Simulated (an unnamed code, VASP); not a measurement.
# Cross-check of TePb between VASP and the unnamed code, part 2 of 2

Wanted: the spread between two codes on one cell, functional and k mesh.

VASP 6.6.1 and the unnamed code.

So far: The starting structure; VASP: G0W0 gap, PBE.

### Step 3. The unnamed code: G0W0 gap, PBE

Level of this step: the unnamed code beside VASP: G0W0 on Kohn-Sham DFT, plane waves, PBE, G0W0 (unnamed code).

The unnamed code runs on its default PAW (the set named soft_2) files.

The same cell, functional and mesh now go to the unnamed code, which takes its cutoff from its data sets.

File input.yaml:

```yaml
crystal:
  lattice:
    - [0.0, 3.231, 3.231]
    - [3.231, 0.0, 3.231]
    - [3.231, 3.231, 0.0]
  atoms:
    - { symbol: Te, position: [0.5, 0.5, 0.5] }
    - { symbol: Pb, position: [0.0, 0.0, 0.0] }
hamiltonian:
  xc: pbe
  pseudopotentials: { kind: paw }
kpoints:
  mp_grid: { grid: [6, 6, 6] }
scf:
  occupations: { method: fixed }
gw:
  n_empty_bands: 149
  ecut_chi: 100.0
  qp_bands: [v2, c2]
  qp_kpoints: band_edges
  screening: { model: contour_deformation }
```

Run with:

```
> dft run input.yaml --threads 4 --pin off --max-ram 9216MiB --backend cpu --events-out ev --progress --plain --runs-dir out
```

Numbers of over 12 decimals in the logs are rounded to 6 here.

Log:

```text
Engine: dft, aarch64-unknown-linux-gnu
Pseudopotentials: kind: paw
Pseudopotential: Te, paw, valence charge 16, recommended cutoff 420 eV (normal), Te.paw
Pseudopotential: Pb, paw, valence charge 14, recommended cutoff 420 eV (normal), Pb.paw
Functional definition: PBE
  parameter kappa = 0.804
  parameter beta = 0.066725
  exchange = pbe_x(kappa = kappa, mu = beta*pi^2/3)
  correlation = pbe_c(beta = beta)
Crystal: 2 atoms, lattice volume = 67.459 Å³
Basis set: ecut = 420 eV, 1363 PW (Γ)
Bands: 19, of which v1, the nominal top of the filled ones, is band 15 counted from 1 (14 counted from 0)
Symmetry: 48 space group operations
Space group: Fm-3m (ITA 225), of the structure as read, at distance tolerance 4.1e-5 Å
k-points: 16 of 216
Non-local potential: Te, projectors of the file, l = 0: 2, l = 1: 2, l = 2: 2, l = 3: 2
Non-local potential: Pb, projectors of the file, l = 0: 2, l = 1: 2, l = 2: 2, l = 3: 2
PAW form: soft (Blöchl's): semilocal exchange-correlation on the pseudo side does not see the compensation charge
PAW one-centre angular grid: Te, 590 points (default); XC on 64 Gauss nodes
PAW one-centre angular grid: Pb, 590 points (default); XC on 64 Gauss nodes
Initial density: superposition of atomic densities (neutral atoms: chi_scale 0, normalization atom), corrected by the library's trained network
Initial wavefunctions: pseudopotential atomic-orbital guess
Functional: x = pbe(κ = 0.804, μ = 0.219515), c = pbe(β = 0.066725)
SCF iter   1: F=—  HF=-18887.166921 eV  |F-HF|=—  |Δ(HF+E_count)|=         —  Δρ=4.79e-4  dr2=1.37e-4  ethr=1.77e-3  ⟨swp⟩=4.9  Hψ=1278  notcnv=0  defer=25
preconditioner: auto → none  [insulator: Δε(μ)=0.728 eV  Ē_g=14.736 eV  n_scr=14 (ndim 8)  ℏωp=20.2 eV  f_vac=0.014  ε∞_Penn≈2.9]
SCF iter   2: F=—  HF=-18887.165143 eV  |F-HF|=—  |Δ(HF+E_count)|=   1.78e-3  Δρ=3.61e-4  dr2=6.88e-5  ethr=4.56e-7  ⟨swp⟩=3.1  Hψ=857  notcnv=0  defer=26
SCF iter   3: F=—  HF=-18887.165148 eV  |F-HF|=—  |Δ(HF+E_count)|=   4.91e-6  Δρ=1.72e-4  dr2=1.21e-5  ethr=2.29e-7  ⟨swp⟩=2.0  Hψ=434  notcnv=0  defer=24
SCF iter   4: F=—  HF=-18887.165172 eV  |F-HF|=—  |Δ(HF+E_count)|=   2.43e-5  Δρ=5.41e-5  dr2=2.04e-6  ethr=4.04e-8  ⟨swp⟩=2.0  Hψ=546  notcnv=0  defer=28
SCF iter   5: F=—  HF=-18887.165171 eV  |F-HF|=—  |Δ(HF+E_count)|=   1.03e-6  Δρ=2.40e-5  dr2=5.16e-7  ethr=6.81e-9  ⟨swp⟩=2.0  Hψ=544  notcnv=0  defer=26
SCF iter   6: F=-18887.165171 eV  HF=-18887.165171 eV  |F-HF|=8.44e-8  |Δ(HF+E_count)|=   1.39e-7  Δρ=9.72e-6  dr2=6.68e-8  ethr=3.33e-10  ⟨swp⟩=5.1  Hψ=1484  notcnv=0
SCF 1 converged in 6 iterations: F = -18887.165171 eV  dr2 = 6.68e-8
  greatest PAW one-centre occupation: 0.998 electrons in one spin orbital (limit 2), on the Te atom at site 0 (counted from 0), in its partial waves of l = 2
NSCF: frozen V_eff on 16 k-points
G₀W₀ screening: q 1/16
G₀W₀ screening: q 2/16 (q-point 6)
G₀W₀ screening: q 3/16 (q-point 7)
G₀W₀ screening: q 4/16 (q-point 8)
G₀W₀ screening: q 5/16 (q-point 11)
G₀W₀ screening: q 6/16 (q-point 14)
G₀W₀ screening: q 7/16 (q-point 15)
G₀W₀ screening: q 8/16 (q-point 9)
G₀W₀ screening: q 9/16 (q-point 12)
G₀W₀ screening: q 10/16 (q-point 16)
G₀W₀ screening: q 11/16 (q-point 2)
G₀W₀ screening: q 12/16 (q-point 3)
G₀W₀ screening: q 13/16 (q-point 5)
G₀W₀ screening: q 14/16 (q-point 10)
G₀W₀ screening: q 15/16 (q-point 4)
G₀W₀ screening: q 16/16 (q-point 13)
G₀W₀ self-energy: k 1/8
G₀W₀ self-energy: k 2/8
G₀W₀ self-energy: k 3/8
G₀W₀ self-energy: k 4/8
G₀W₀ self-energy: k 5/8
G₀W₀ self-energy: k 6/8
G₀W₀ self-energy: k 7/8
G₀W₀ self-energy: k 8/8
NSCF: frozen V_eff on 1 k-points
NSCF: frozen V_eff on 1 k-points
SCF converged after 6 iterations
Free energy (F): -18887.165171 eV
Harris-Foulkes:  -18887.165171 eV  (|F-HF|=8.44e-8)
Internal energy: -18887.165171 eV  (E = F + TS)
E sigma→0 (E₀):  -18887.165171 eV
Fermi energy:    8.705538 eV
--- Per-component energies (eV) ---
  E_band       = -316.499208
  E_kinetic    = 468.379825
  E_local      = -2385.423093  (includes V_loc(G=0)·N_el)
  E_nonlocal   = 39.818283
  E_hartree    = 1255.098902
  E_xc         = -345.575558
  E_vxc        = -237.128264  (∫ρ·V_xc dr)
  E_paw        = -15066.544220  (= ΣΔE_a)
  E_vpaw       = -712.327537  (= ΣTr[D̂ρ^β])
  E_aug_tail   = -0.000145  (compensation charges beyond the density's cutoff)
  E_ewald      = -2852.919164
  E_smearing   = -0.000000  (= −TS)
  E_closure    = 0.000000  (closes the sum)
  Σ components = -18887.165171   (vs F -18887.165171, Δ=0.00e0)
--- Band table (eV; the first three rows and the last of 16) ---
  k-point 0: bands = [... 11 lower, 3.1123, 7.3511, 7.3511, 7.3511, 12.7788, 12.7788, 12.7788, 14.5196]
  k-point 1: bands = [... 11 lower, 2.3820, 7.4227, 7.4227, 7.7438, 11.6013, 11.8434, 11.8434, 14.3704]
  k-point 2: bands = [... 11 lower, 0.9847, 7.6361, 7.6361, 8.3238, 10.1636, 10.5540, 10.5540, 15.3162]
  k-point 15: bands = [... 11 lower, 0.8885, 4.5360, 5.3554, 7.4439, 11.5005, 13.0305, 14.6907, 14.7422]
--- G₀W₀: contour deformation, 7 samples at zero and on the imaginary axis and 2 off it, 216 q-points, 149 empty bands' worth ---
  eigenvalues of the whole cell's RPA ε∞ on this k-mesh (on a slab, of 1 + 4πα/V) = 28.4492, 28.4492, 28.4492; static W/v taken at q = 0 is 0.035150
  bands read: the sum over 164 bands ends inside a degenerate multiplet in 5 slots, whose members it reads at an even weight; the widest, k=0: bands 164 to 166 (counted from 1) at 1/3 each
  gw.qp_kpoints: band_edges: 8 of 16 stored k-points solved, in 1 pass; an edge of the gap read off the rows below is read off those points alone
    valence top: of the k-points left out ik 1 came nearest to being solved in a further pass, in band 15 (counted from 1, as in the quasiparticle table): it holds the edge there only if its correction is more favourable than any solved in that band by at least 0.961 eV; those differ by 0.103 eV
    conduction bottom: of the k-points left out ik 13 came nearest to being solved in a further pass, in band 16 (counted from 1, as in the quasiparticle table): it holds the edge there only if its correction is more favourable than any solved in that band by at least 1.276 eV; those differ by 0.270 eV
    ik  band        ε_KS         Σx   Σc(E_QP)       V_xc       Z   E_QP_lin       E_QP  E_QP is
     2    14      7.6361   -15.3091     1.4149   -13.5164  0.7391     7.2547     7.2584  root
     2    15      8.3238   -14.8205     0.4457   -14.1000  0.7603     8.0477     8.0490  root
     2    16     10.1636    -8.6582    -3.2648   -11.8709  0.7729    10.1114    10.1114  root
     2    17     10.5540    -8.7444    -3.3128   -12.0233  0.7653    10.5200    10.5200  root
     3    14      7.8087   -15.5284     1.3773   -13.7666  0.7419     7.4205     7.4242  root
     3    15      8.7055   -15.2017     0.3964   -14.5303  0.7640     8.4293     8.4305  root
     3    16      9.4358    -8.1917    -3.1862   -11.3130  0.7790     9.3709     9.3708  root
     3    17      9.9741    -8.6276    -3.1106   -11.6877  0.7718     9.9237     9.9236  root
     4    14      6.9207   -15.0992     1.8496   -12.8692  0.7219     6.5359     6.5403  root
     4    15      8.3553   -15.5574     0.9500   -14.2843  0.7522     8.0302     8.0321  root
     4    16     10.4534    -8.7353    -3.4206   -12.1522  0.7667    10.4496    10.4496  root
     4    17     12.8989    -8.3833    -4.5212   -12.9297  0.7262    12.9240    12.9240  root
     7    14      7.6605   -15.1609     1.3465   -13.4321  0.7406     7.2747     7.2783  root
     7    15      8.1571   -14.4492     0.5731   -13.5668  0.7585     7.8460     7.8477  root
     7    16     10.1726    -9.3943    -3.1714   -12.5399  0.7703    10.1469    10.1469  root
     7    17     10.3546    -9.1806    -3.1521   -12.3074  0.7667    10.3293    10.3293  root
     8    14      7.9089   -15.5729     1.3583   -13.8451  0.7424     7.5362     7.5394  root
     8    15      8.4978   -15.6011     0.7077   -14.6039  0.7567     8.2068     8.2083  root
     8    16     10.2114    -8.3424    -3.4003   -11.7144  0.7715    10.1831    10.1830  root
     8    17     10.5193    -8.6504    -3.3556   -11.9833  0.7656    10.4966    10.4966  root
    12    14      5.8988   -14.8171     2.3390   -12.1000  0.6942     5.5157     5.5207  root
    12    15      5.8988   -14.8171     2.3390   -12.1000  0.6942     5.5157     5.5207  root
    12    16     11.9973    -5.1922    -3.8249    -8.7815  0.7797    11.7626    11.7617  root
    12    17     14.1739    -9.2142    -5.0084   -14.2780  0.6998    14.2294    14.2293  root
    14    14      5.4967   -14.5646     2.4034   -11.7815  0.6952     5.1172     5.1169  root
    14    15      8.2846   -15.5500     0.9538   -14.2643  0.7524     7.9506     7.9527  root
    14    16     10.1952    -8.6799    -3.3112   -11.9760  0.7700    10.1800    10.1800  root
    14    17     13.2348    -8.8776    -4.4230   -13.3302  0.7339    13.2643    13.2643  root
    15    14      5.3554   -14.6186     2.6065   -11.6387  0.6830     4.9814     4.9821  root
    15    15      7.4439   -14.9746     1.2615   -13.3618  0.7397     7.0892     7.0926  root
    15    16     11.5005    -9.4048    -3.7094   -13.1482  0.7458    11.5346    11.5346  root
    15    17     13.0305    -5.9204    -4.1623    -9.9324  0.7608    12.8807    12.8802  root
```

Run time: 57 s. Hardware: 4 threads of Arm Neoverse V2, shared host; peak memory 0.52 GiB.

### Step 4. Comparison

Known differences besides the potentials themselves: the two programs' PAW sets differ in cores and partial waves; the data sets hold 30 valence electrons in the unnamed code (default PAW (the set named soft_2) files) and 22 in VASP; the cutoff is 420 eV in the unnamed code and 300 eV in VASP; VASP leaves aspherical gradient terms in its spheres out (LASPH is not set), the unnamed code keeps them; the unnamed code integrates over frequency by contour deformation, VASP on a grid of NOMEGA points. Total energies have different zeros and are not compared.

Compared:

```
                 quantity  unnamed  VASP  difference
G0W0 gap on the mesh (eV)    0.94  1.64       -0.69
    PBE gap under it (eV)    0.73  0.73        0.00
```

VASP's log warns that its frequency grid doesn't suit quasiparticle energies on this mesh.

### Step 5. Other set-ups

Further runs change the set-up of one program: the unnamed code's method, potentials or start, or VASP's data sets, cutoff or form of LDA. The table gives the unnamed code less VASP for each quantity, since a change that brings one quantity closer may part another.

```
                                        run  G0W0 gap on the mesh (eV)  PBE gap under it (eV)
                                   as above                      -0.69                -0.0020
   unnamed's larger PAW set (cutoff 700 eV)                      -0.73                 6.9e-4
norm-conserving potentials (cutoff 1120 eV)                      -0.71                 0.0027
```

Wall times of the further runs, in the table's order: the unnamed code 1.9 min and the unnamed code 2.1 min, on 4 threads of Arm Neoverse V2, shared host.

### Step 6. Results

- difference in G0W0 gap on the mesh (G0W0 gap, PBE): -0.69 eV

The difference in G0W0 gap on the mesh is -0.69 eV (G0W0 gap, PBE), beyond the 0.15 eV picked in this series as the mark of a large difference. G0W0 gap, PBE, the unnamed code's larger PAW set (cutoff 700 eV): the difference in PBE gap under it goes from -0.0020 to 6.9e-4 eV. G0W0 gap, PBE, norm-conserving potentials (cutoff 1120 eV): the difference in PBE gap under it goes from -0.0020 to 0.0027 eV. Such differences can come from data sets, numerical settings and the points named under the comparisons, not from the functional's error against experiment.

### Rerun on a finer frequency grid

The run discussed here is shown in an earlier part, not in this one.

The log of VASP's G0W0 run holds a warning that should have been acted on:

```text
 -----------------------------------------------------------------------------
|                                                                             |
|           W    W    AA    RRRRR   N    N  II  N    N   GGGG   !!!           |
|           W    W   A  A   R    R  NN   N  II  NN   N  G    G  !!!           |
|           W    W  A    A  R    R  N N  N  II  N N  N  G       !!!           |
|           W WW W  AAAAAA  RRRRR   N  N N  II  N  N N  G  GGG   !            |
|           WW  WW  A    A  R   R   N   NN  II  N   NN  G    G                |
|           W    W  A    A  R    R  N    N  II  N    N   GGGG   !!!           |
|                                                                             |
|     Automatic setting of frequency mesh for GW failed. Frequency mesh       |
|     properly not suitable for determining QP energies. Consider             |
|     increasing number of kpoints.                                           |
|                                                                             |
 -----------------------------------------------------------------------------
```

The input set NOMEGA = 48 and nothing else about the grid, which reaches 253 eV with a spacing of 1.88 eV near 10 eV. Its first step, 1.97 eV, is too large beside a starting gap of 0.73 eV. The warning suggests more k points, but the grid itself can be refined on the same mesh. Unless CSHIFT is set, fewer frequencies also mean a wider broadening of the response, and a wide broadening shifts the quasiparticle levels.

The cure is more frequencies, with the end of the grid's dense part (OMEGAMAX) set by hand. CSHIFT is fixed as well, or the broadening would change with every grid. After a fresh ground state and empty bands, the GW step runs with these changes:

```diff
-NOMEGA = 48
+NOMEGA = 384
+MAXMEM = 1400
+OMEGAMAX = 30
+CSHIFT = 0.2
```

MAXMEM only caps each rank's memory. Started by `mpirun -np 8 vasp_std`, it gives these band edges in OUTCAR:

```text
 k-point   4 :       0.5000    0.0000    0.0000
  band No.  KS-energies  QP-energies   sigma(KS)   V_xc(KS)     V^pw_x(r,r')   Z            occupation Imag(sigma)
    ...
     11       4.0381       3.4498     -11.3857     -10.6108     -11.7472       0.7592       2.0000       0.0240
     12       4.7704       4.5017      -9.1054      -8.7577      -5.9907       0.7729       0.0000      -0.0370
```

The series that tests it:

| run | NOMEGA | OMEGAMAX (eV) | CSHIFT (eV) | spacing near 10 eV (eV) | grid warning | gap (eV) |
| --- | --- | --- | --- | --- | --- | --- |
| first run | 48 | default | default | 1.88 | yes | 1.636 |
| the same again | 48 | default | default | 1.88 | yes | 1.636 |
| test | 192 | 30 | 0.4 | 0.30 | no | 1.067 |
| test | 192 | 30 | 0.2 | 0.30 | no | 1.052 |
| rerun | 384 | 30 | 0.2 | 0.15 | no | 1.052 |

Doubling the grid from 192 to 384 points moves the gap by under 1 meV, and the warning is gone. Halving the broadening from 0.4 to 0.2 eV moves it by 16 meV. That leaves about 0.02 eV of doubt from the frequency integration. Differences are taken before rounding. The first run was on 8 MPI ranks of Intel Xeon 6975P-C (Granite Rapids), shared host. The new runs used another build of VASP 6.6.1, on 8 MPI ranks of AMD EPYC (Zen 4) in a virtual machine, shared host.

The quasiparticle gap on this mesh is 1.05 eV, not 1.64 eV: the first grid put it 0.58 eV (56 %) too high. The GW correction to the starting gap is +0.32 eV in place of +0.90 eV. Any other number that rests on VASP's first quasiparticle levels is still that of the coarse grid. Convergence in the bands, the response cutoff and the k mesh is a separate matter, which this test doesn't settle.

Beside the unnamed code, whose run is unchanged:

| quantity (eV) | unnamed code | VASP, first | VASP, rerun | difference, first | difference, rerun |
| --- | --- | --- | --- | --- | --- |
| G0W0 gap | 0.94 | 1.64 | 1.05 | -0.69 | -0.11 |

The two programs' G0W0 gaps were 0.69 eV apart, and now are 0.11 eV apart. Most of the first difference came from VASP's frequency grid.

[Lines on the potential files, build, host, timing and source positions are cut from VASP's logs without a mark.]

[Logs are printed without paths, hosts, clocks, repeated set-up lines and the standing remarks that a program may print on its own settings, such as how far it seeks lower states.]

[Hosts, paths, dates, database ids (printed as entryN), source tags and the programs' standing remarks are cut or masked in the printed files.]
